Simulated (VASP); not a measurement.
Crystal: MgO.

```xyz
4
Lattice="3.4301 0.0000 0.0000 -1.7151 2.9706 0.0000 0.0000 0.0000 4.3162" Properties=species:S:1:pos:R:3 pbc="T T T"
Mg    1.7151    0.9902    3.2371
Mg    0.0000    1.9804    1.0790
O     1.7151    0.9902    1.0790
O     0.0000    1.9804    3.2371
```

This cell differs from its parent crystal: ratio of the length along z to the lengths across it x 1.05, volume and fractional coordinates fixed.

Base run:

| Property | Result |
| --- | --- |
| Program | VASP 6.6.1 |
| Functional | LDA |
| Potentials or basis | VASP PAW LDA potentials, release 64 (Mg, O) |
| Cutoff | 520 eV |
| k mesh | 12 × 12 × 6 |
| Occupations | gaussian, width 0.05 eV |
| Spin | no spin polarisation |

Its results: band gap on the k mesh 3.28 eV, direct; pressure -5.4 GPa.

The run is repeated on the same cell with these changes: potentials or basis from VASP PAW LDA potentials, release 64 (Mg, O) to VASP PAW LDA potentials, release 64 (Mg_sv, O); cutoff from 520 eV to 600 eV; further incar settings from ALGO = Normal; EDIFF = 1e-06; NBANDS = 16 to ALGO = Normal; EDIFF = 1e-06; NBANDS = 24; valence electrons from 16 to 32. What comes out?

Band gap on the k mesh 3.29 eV, direct; pressure -3.4 GPa.

Caveats: the cutoff is under 1.25 times the usual one of these potentials, so pressure, stress and relaxed cells hold a basis-set (Pulay) error (some runs).

A k mesh can miss the band edges.

A closer look at the VASP input:

There is a fault in the input of one of the VASP runs behind these results (MgO, LDA, 12×12×6 mesh, Mg_sv). ENCUT = 600 eV leaves little margin over the default cutoff (ENMAX) of the Mg_sv potential. An incomplete basis shows most in the stress, where it acts as a false pressure (Pulay stress), and so also in a relaxed cell. The usual choice for stresses is about 1.3 times the largest ENMAX.

The run was repeated with this line in the INCAR, all else as before:

```
ENCUT = 650
```

|  | first run | second run |
| --- | --- | --- |
| pressure (GPa) | -3.42 | -3.75 |
| gap on the k mesh (eV) | 3.29 | 3.29 |

With the change the pressure falls by 0.33 GPa. As far as this setting goes, the second run's values are the better ones. The other settings and the input cell are as before, and weren't tested.

Both runs used VASP 6.6.1, the later one in a build with local bug fixes that don't change this comparison. The second took 45 s on one core of an Intel Xeon 6975P-C, on a shared host.

Launch command of the runs: `mpirun -np 1 vasp_std > vasp.out`
